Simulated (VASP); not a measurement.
Set up this calculation in VASP 6.6.1, as the native input.

- Task: dielectric tensor
- Functional: r2SCAN
- Potentials or basis: VASP PAW PBE potentials, release 64 (B, As)
- Cutoff: 520 eV
- k mesh: 8 × 8 × 8
- Occupations: gaussian, width 0.01 eV
- Spin: no spin polarisation
- Dipole correction: no
- Further INCAR settings: ALGO = Normal; EDIFF = 1e-08

The structure of BAs lies in POSCAR:

```
BAs
1.0
    0.0000000000      2.3918698983      2.3918698983
    2.3918698983      0.0000000000      2.3918698983
    2.3918698983      2.3918698983      0.0000000000
B As
1 1
Direct
    0.0000000000      0.0000000000      0.0000000000
    0.2500000000      0.2500000000      0.2500000000
```

One way to write it, as run:

INCAR

```
ALGO     = Normal         # electronic algorithm
EDIFF    = 1E-8           # SCF threshold, eV
ENCUT    = 520            # plane-wave cutoff, eV
ISIF     = 2              # what is computed and relaxed
ISMEAR   = 0              # smearing method
LASPH    = T              # aspherical terms in the spheres
LCALCEPS = T            
LCHARG   = F              # write CHGCAR
LMIXTAU  = T            
LREAL    = F              # projectors in reciprocal space
LWAVE    = F              # write WAVECAR
METAGGA  = R2SCAN         # meta-GGA
NELM     = 60             # most SCF steps
PREC     = Accurate       # precision mode
SIGMA    = 0.01           # smearing width, eV
```

KPOINTS

```
k-points
0
Gamma
  8 8 8
```

Potentials or basis: VASP PAW PBE potentials, release 64 (B, As).

Launch:

```console
$ cat potpaw_PBE.64/B/POTCAR potpaw_PBE.64/As/POTCAR > POTCAR
$ mpirun -np 1 vasp_std > vasp.out
```

It gave:

The band gap on the k mesh is 1.39 eV (least direct gap 3.44 eV) and the electronic dielectric tensor (diagonal) is 9.20. The born charges (mean of the diagonal) is B -0.40; As +0.40 e.

Wall time 18 min on 1 thread of Intel(R) Xeon(R) 6975P-C (Granite Rapids), on a shared host, peak memory 0.3 GiB.

Checking the settings:

The output of the VASP run above holds a warning:

```
One or more components of EFIELD_PEAD are too large for comfort. In
all probability, you are too near to the onset of Zener tunneling.
Possible SOLUTIONS:
) Choose a smaller electric field.
) Use a less dense grid of k-points.
```

The finite field is too strong for this gap and k mesh. Near the onset of Zener tunnelling the polarised state is no longer stable, and the response needn't be linear. A weaker field also needs a tight EDIFF, as the signal shrinks with it.

The run was repeated with this line in the INCAR, and nothing else changed:

```
EFIELD_PEAD = 0.002 0.002 0.002
```

The warning no longer appears.

|  | first run | second run |
| --- | --- | --- |
| electronic dielectric constant, mean of the diagonal | 9.20 | 9.18 |

Here the values hardly move, which could only be known by checking.

Both runs used VASP 6.6.1, the later one in a build with local bug fixes. The second took 8.2 min on one core of an Intel Xeon 6975P-C, on a shared host.
